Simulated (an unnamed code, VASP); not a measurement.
# ZrTeSe: VASP beside the unnamed code, part 2 of 2

Wanted: the spread between two codes on one cell, functional and k mesh. Of the first pair: The structure shown is the start of the unnamed-code relaxation below; VASP solves that cell, so the two are compared at the walk's first step.

VASP 6.6.1 and the unnamed code.

So far. Step 4 (Comparison): The largest component of a force difference here is 27 meV/Å. Where the cell holds vacuum, a pressure given here is an average over it and none of the material.

**5. The unnamed code: relaxation, PBEsol**

This run makes the geometry at which the two programs are then compared.

The structure compared here is the end of the unnamed-code relaxation.

This is the run of step 2 again, met here at its other cell.

**6. VASP: single point, PBEsol, relaxed cell, pair 2**

The same cell, functional, mesh and smearing now go to VASP, with its own data sets.

The input, INCAR:

```
SYSTEM = ZrTeSe
PREC = Accurate
ENCUT = 400
EDIFF = 1E-06
NELM = 120
ISMEAR = 0
SIGMA = 0.1
LREAL = .FALSE.
ALGO = Normal
GGA = PS
NBANDS = 18
LASPH = .TRUE.
LORBIT = 11
LWAVE = .FALSE.
LCHARG = .FALSE.
ISIF = 2
LDIPOL = .TRUE.
IDIPOL = 3
DIPOL = 0.5 0.5 0.332
LVHAR = .TRUE.
GGA_COMPAT = .FALSE.
NELMDL = -8
KPAR = 2
```

The input, POSCAR:

```
ZrTeSe
1.0
    3.8071202804      0.0000000000      0.0000000000
   -1.9035601402      3.2970628781      0.0000000000
    0.0000000000      0.0000000000     30.0000000000
Zr Se Te
1 1 1
Direct
    0.0000000000      0.0000000000      0.3367022529
    0.3333333333      0.6666666667      0.3863554457
    0.6666666667      0.3333333333      0.2736089680
```

The input, KPOINTS:

```
Automatic mesh
0
Gamma
12 12 1
0 0 0
```

PAW data sets: Zr_sv, Se and Te (PBE family, release 64).

Run with:

```console
mpirun -np 2 vasp_std
```

Numbers of over 12 decimals in the logs are rounded to 6 here.

What it wrote:

```text
[banner, memory and clock lines left out]
running    2 mpi-ranks, on    1 nodes
[...]
[... a notice as in an earlier step ...]

 LDA part: xc-table for (Slater+PW92), standard interpolation
 POSCAR, INCAR and KPOINTS ok, starting setup
[...]
entering main loop
       N       E                     dE             d eps       ncg     rms          rms(c)
DAV:   1     0.139833634987E+03    0.13983E+03   -0.88901E+03   892   0.783E+02
DAV:   2    -0.494572954217E+01   -0.14478E+03   -0.14171E+03   980   0.188E+02
DAV:   3    -0.201686688381E+02   -0.15223E+02   -0.15154E+02  1244   0.567E+01
DAV:   4    -0.209705335432E+02   -0.80186E+00   -0.79999E+00  1030   0.101E+01
[...]
DAV:  25    -0.197053374116E+02   -0.17593E-05   -0.25953E-08   646   0.458E-04    0.289E-04
DAV:  26    -0.197053397001E+02   -0.22885E-05   -0.46494E-08   658   0.567E-04    0.160E-04
DAV:  27    -0.197053400000E+02   -0.29989E-06   -0.42117E-09   596   0.245E-04
   1 F= -.19705340E+02 E0= -.19702327E+02  d E =-.602581E-02
```

From OUTCAR (step 6):

```text
  Total        0.0436604      0.0436604      0.0543456      0.0000000      0.0000000      0.0000000
  in kB        0.1857603      0.1857603      0.2312225      0.0000000      0.0000000      0.0000000
  external PRESSURE =       0.2009144 kB  Pullay stress =       0.0000000 kB

 POSITION                                       TOTAL-FORCE (eV/Angst)
 -----------------------------------------------------------------------------------
      0.00000      0.00000     10.10107        -0.000000     -0.000000     -0.001729
     -0.00000      2.19804     11.59066         0.000000     -0.000000      0.029631
      1.90356      1.09902      8.20827         0.000000      0.000000     -0.027902
 -----------------------------------------------------------------------------------
    total drift:                                0.000000     -0.000000      0.000067

  FREE ENERGIE OF THE ION-ELECTRON SYSTEM (eV)
  ---------------------------------------------------
  free  energy   TOTEN  =       -19.7053400000 eV

  energy  without entropy=      -19.6993141915  energy(sigma->0) =      -19.70232710

[... 1 part as in an earlier step ...]

[... 2 further parts left out ...]
[key lines of the parts left out:]
E-fermi :  -2.6108
```

The run ends at a pressure of 0.02 GPa, with forces up to 0.030 eV/Å.

**7. Differences**

What differs besides the data sets and the points named for the pairs above, as far as they apply: the data sets hold 44 valence electrons in the unnamed code (on its PAW soft_1 files) and 24 in VASP. Total energies have different zeros and are not compared.

The largest component of a force difference here is 27 meV/Å. Where the cell holds vacuum, a pressure given here is an average over it and none of the material.

**8. VASP: zone-centre phonons, PBEsol**

Second derivatives magnify differences that forces hide, and they need a tight electronic threshold.

INCAR: that of step 6 with these lines changed.

```diff
@@ -2,7 +2,7 @@
 PREC = Accurate
-ENCUT = 400
-EDIFF = 1E-06
+ENCUT = 500
+EDIFF = 1E-08
 NELM = 120
-ISMEAR = 0
-SIGMA = 0.1
+ISMEAR = 1
+SIGMA = 0.2
 LREAL = .FALSE.
@@ -20,2 +20,3 @@
 LVHAR = .TRUE.
+IBRION = 8
 GGA_COMPAT = .FALSE.
```

The input, POSCAR:

```
ZrTeSe
1.0
    3.8077078611      0.0000000000      0.0000000000
   -1.9038539306      3.2975717379      0.0000000000
    0.0000000000      0.0000000000     30.0000000000
Zr Se Te
1 1 1
Direct
    0.0000000000      0.0000000000      0.3366972572
    0.3333333333      0.6666666667      0.3863553994
    0.6666666667      0.3333333333      0.2736140100
```

KPOINTS is that of step 6.

Run with:

```console
mpirun -np 2 vasp_std
```

What it wrote:

```text
[... set-up lines as in an earlier step ...]
 entering main loop
       N       E                     dE             d eps       ncg     rms          rms(c)
DAV:   1     0.155979392180E+03    0.15598E+03   -0.93573E+03   876   0.912E+02
DAV:   2    -0.150567210244E+01   -0.15749E+03   -0.15417E+03   918   0.205E+02
DAV:   3    -0.198810852220E+02   -0.18375E+02   -0.18264E+02  1216   0.631E+01
DAV:   4    -0.209626177363E+02   -0.10815E+01   -0.10796E+01  1056   0.121E+01
[...]
DAV:  29    -0.197052896646E+02   -0.28216E-07    0.75733E-10   616   0.405E-05    0.363E-05
DAV:  30    -0.197052896834E+02   -0.18790E-07    0.77375E-10   572   0.252E-05    0.134E-05
DAV:  31    -0.197052896905E+02   -0.71720E-08    0.79815E-10   546   0.191E-05
   1 F= -.19705290E+02 E0= -.19704364E+02  d E =-.277677E-02
 Linear response reoptimize wavefunctions to high precision
DAV:   1    -0.197052896916E+02   -0.10923E-08    0.81505E-10   608   0.731E-06
DAV:   2    -0.197052896916E+02    0.35470E-10    0.82437E-10   464   0.257E-06
 Linear response DOF=           6
 Linear response progress:
[...]
RMM:  15    -0.424623727741E-01   -0.19651E-07   -0.50437E-08  6721   0.588E-05    0.132E-05
RMM:  16    -0.424624243554E-01   -0.51581E-07    0.87267E-08  6334   0.477E-05    0.576E-06
RMM:  17    -0.424624189706E-01    0.53849E-08    0.22859E-10  6877   0.299E-05    0.336E-06
 first order change of Fermi-energy   0.22808E-03
 force on displaced ion       3 direction 1 :  -2.623   0.000  -0.001
 Linear response progress:
  Degree of freedom:   6/  6
       N       E                     dE             d eps       ncg     rms          rms(c)
RMM:   1    -0.912755934813E-01   -0.91276E-01   -0.40120E-02  1770   0.120E+00
RMM:   2    -0.762608503154E-01    0.15015E-01   -0.79894E-03  1398   0.417E-01    0.266E-01
RMM:   3    -0.739274739978E-01    0.23334E-02   -0.95320E-03  1303   0.301E-01    0.132E-01
RMM:   4    -0.729321088116E-01    0.99537E-03   -0.73170E-04  1218   0.134E-01    0.825E-02
[...]
RMM:  19    -0.733379914255E-01    0.36630E-07   -0.18977E-07  1697   0.609E-05    0.162E-05
RMM:  20    -0.733379125240E-01    0.78902E-07   -0.10683E-07  1551   0.431E-05    0.470E-06
RMM:  21    -0.733379134151E-01   -0.89112E-09   -0.18315E-08  1667   0.281E-05    0.264E-06
 first order change of Fermi-energy  -0.95950E+00
 force on displaced ion       3 direction 3 :   0.000   0.000  -1.828
 Linear response finished
```

Parts of OUTCAR (step 8):

```text
  Total        0.0583384      0.0583384      0.0756611     -0.0000000      0.0000000      0.0000000
  in kB        0.2481340      0.2481340      0.3218134     -0.0000000      0.0000000      0.0000000
  external PRESSURE =       0.2726938 kB  Pullay stress =       0.0000000 kB

 POSITION                                       TOTAL-FORCE (eV/Angst)
 -----------------------------------------------------------------------------------
      0.00000      0.00000     10.10092        -0.000000      0.000000      0.000523
     -0.00000      2.19838     11.59066         0.000000      0.000000      0.025149
      1.90385      1.09919      8.20842         0.000000      0.000000     -0.025673
 -----------------------------------------------------------------------------------
    total drift:                                0.000000     -0.000000      0.000168

[... 1 part as in an earlier step ...]

[... 1 further part left out ...]
```

Energies printed during the response cycles are not total energies of the cell.

**9. The unnamed code: zone-centre phonons, PBEsol**

The same cell, functional, mesh and smearing now go to the unnamed code, which takes its cutoff from its data sets.

The cell is taken from a series of runs on this material, whose earlier steps may have relaxed, scaled, displaced or heated it; both programs get it as it stands.

The input, input.yaml:

```yaml
crystal:
  lattice:
    - [3.8077078611, 0.0, 0.0]
    - [-1.9038539306, 3.2975717379, 0.0]
    - [0.0, 0.0, 30.0]
  atoms:
    - { symbol: Zr, position: [0.0, 0.0, 0.3366972572] }
    - { symbol: Se, position: [0.3333333333, 0.6666666667, 0.3863553994] }
    - { symbol: Te, position: [0.6666666667, 0.3333333333, 0.27361401] }
  periodic: [true, true, false]
kpoints:
  mp_grid: { grid: [12, 12, 1] }
hamiltonian:
  xc: pbesol
  pseudopotentials: { kind: paw, paw: { folder: soft_1 }, xc_functional: pbe }
scf:
  occupations: { method: methfessel_paxton, width: 0.2 }
output:
  eigenvalues: true
phonons:
  method: dfpt
```

Run with:

```console
dft run input.yaml --threads 4 --pin off --max-ram 16384MiB --backend cpu --events-out ev --progress --plain --runs-dir out
```

What it wrote:

```text
[...]
Crystal: 3 atoms, lattice volume = 376.686 Å³
Basis set: ecut = 420 eV, 7325 PW (Γ), exchange–correlation on 54×54×432 points (8 copies of the dense FFT grid, shifted against one another)
Bands: 27, of which v1, the nominal top of the filled ones, is band 22 counted from 1 (21 counted from 0)
Symmetry: 6 space group operations
k-points: 43 of 144 (irreducible under 2 space group operations, time reversal used)
[...]
ASR residual: 9.370e-5 → 0.000e0 eV/Å²; symmetrization residual: 4.988e-5 eV/Å²
  ASR residual per site (eV/Å²): 9.37e-5 4.02e-5 8.41e-5
  Γ frequencies (cm⁻¹): 0.00 0.00 0.00 97.56 97.56 152.27 152.27 155.75 247.59
  non-analytic LO–TO correction: not included (Born effective charges unavailable; polar crystals: no LO–TO splitting at Γ)
[key lines of the parts left out:]
SCF converged after 12 iterations
Free energy (F): -16457.726340 eV
Fermi energy:    -4.943605 eV
```

The job ended after 2.2 min (4 threads of Arm Neoverse V1, shared host; peak memory 1.9 GiB).

**10. Differences**

What differs besides the data sets and the points named for the pairs above, as far as they apply: the data sets hold 44 valence electrons in the unnamed code (on its PAW soft_1 files) and 24 in VASP; the cutoff is 420 eV in the unnamed code and 500 eV in VASP. Total energies have different zeros and are not compared.

Compared:

| quantity | unnamed code | VASP | difference |
| --- | --- | --- | --- |
| frequency 1 of the sorted lists (cm⁻¹) | 0.0 | -142.6 | +142.6 |

That frequency is where the two lists differ most. Here are all the zone-centre modes by rising frequency (cm⁻¹; imaginary ones negative). Three are rigid translations and should lie at zero:

| program | modes |
| --- | --- |
| unnamed code | 0.0, 0.0, 0.0, 97.6, 97.6, 152.3, 152.3, 155.8, 247.6 |
| VASP | -142.6, -0.6, -0.6, 98.4, 98.4, 153.9, 153.9, 156.0, 348.2 |

Not compared: the zone-centre modes one by one (VASP has an acoustic mode far from zero). Where the cell holds vacuum, a pressure given here is an average over it and none of the material.

**11. Outcome**

```json
{
  "r.m.s. force difference (single point, PBEsol, start cell, pair 1)": "12 meV/Å",
  "r.m.s. force difference (single point, PBEsol, relaxed cell, pair 2)": "12 meV/Å",
  "difference in frequency 1 of the sorted lists (zone-centre phonons, PBEsol)": "143 cm⁻¹"
}
```

The r.m.s. force difference is 12 meV/Å (single point, PBEsol, start cell, pair 1), at about the 12 meV/Å picked in this series as the mark of a large difference. The data sets hold unlike numbers of valence electrons (44 in the unnamed code and 24 in VASP), so part of the differences may come from the potentials. What causes the difference of the single point, PBEsol, start cell, pair 1 pair stays open here. What causes the difference of the single point, PBEsol, relaxed cell, pair 2 pair stays open here. What causes the difference of the zone-centre phonons, PBEsol pair stays open here. 2 further pairs of this series are not shown here. How closely two codes agree says nothing of how well the functional describes the real material.

**Correction: the dipole correction in a response run**

The input of VASP's phonon run in step 8 combines linear response (IBRION = 8) with the dipole correction (LDIPOL). VASP doesn't warn of that, but in this version the combination can spoil the modes that move atoms along the normal. The modes show it: a free slab can be moved in any direction at no cost, so three of them must be zero, yet only two lie within 10 cm⁻¹ of zero.

The rerun leaves the dipole correction out. Changes to INCAR:

```diff
-LDIPOL = .TRUE.
-IDIPOL = 3
-DIPOL = 0.5 0.5 0.332
-LVHAR = .TRUE.
```

VASP rounds the bands to 24 for these ranks. Before and after:

| run | LDIPOL |
| --- | --- |
| first run | on |
| rerun | off |
| finite displacements | on |

The modes in cm⁻¹, with imaginary ones negative and each column sorted, so that a row need not be the same vibration throughout:

| no. | first run | rerun | finite displacements | unnamed code, unchanged |
| --- | --- | --- | --- | --- |
| 1 | -142.6 | 0.0 | 0.0 | 0.0 |
| 2 | -0.6 | 0.0 | 0.0 | 0.0 |
| 3 | -0.6 | 0.0 | 0.0 | 0.0 |
| 4 | 98.4 | 98.1 | 98.0 | 97.6 |
| 5 | 98.4 | 98.1 | 98.0 | 97.6 |
| 6 | 153.9 | 153.4 | 153.3 | 152.3 |
| 7 | 153.9 | 153.4 | 153.3 | 152.3 |
| 8 | 156.0 | 156.0 | 156.0 | 155.8 |
| 9 | 348.2 | 247.9 | 248.1 | 247.6 |

Finite displacements (IBRION = 6) are an independent check, and do work with the dipole correction. Row by row, the rerun and that check differ by at most 0.2 cm⁻¹. The first run was on 2 MPI ranks of Intel Xeon Platinum 8488C (Sapphire Rapids), shared host. The new runs used another build of VASP 6.6.1, on 16 MPI ranks of AMD EPYC (Zen 3) in a virtual machine, shared host.

Row by row, the first run and the rerun differ most at no. 1 (-142.6 against 0.0 cm⁻¹) and no. 9 (348.2 against 247.9 cm⁻¹). Row by row, the rerun and the unnamed code differ by at most 1.2 cm⁻¹. The new values replace the first ones. The other numbers above are still those of the first settings.

[Lines on the potential files, build, host, timing and source positions are cut from VASP's logs without a mark.]

[Logs are printed without paths, hosts, clocks, repeated set-up lines and the standing remarks that a program may print on its own settings, such as how far it seeks lower states.]

[Hosts, paths, dates, database ids (printed as entryN), source tags and the programs' standing remarks are cut or masked in the printed files.]

[VASP runs that did not converge can be left out without a line of their own.]
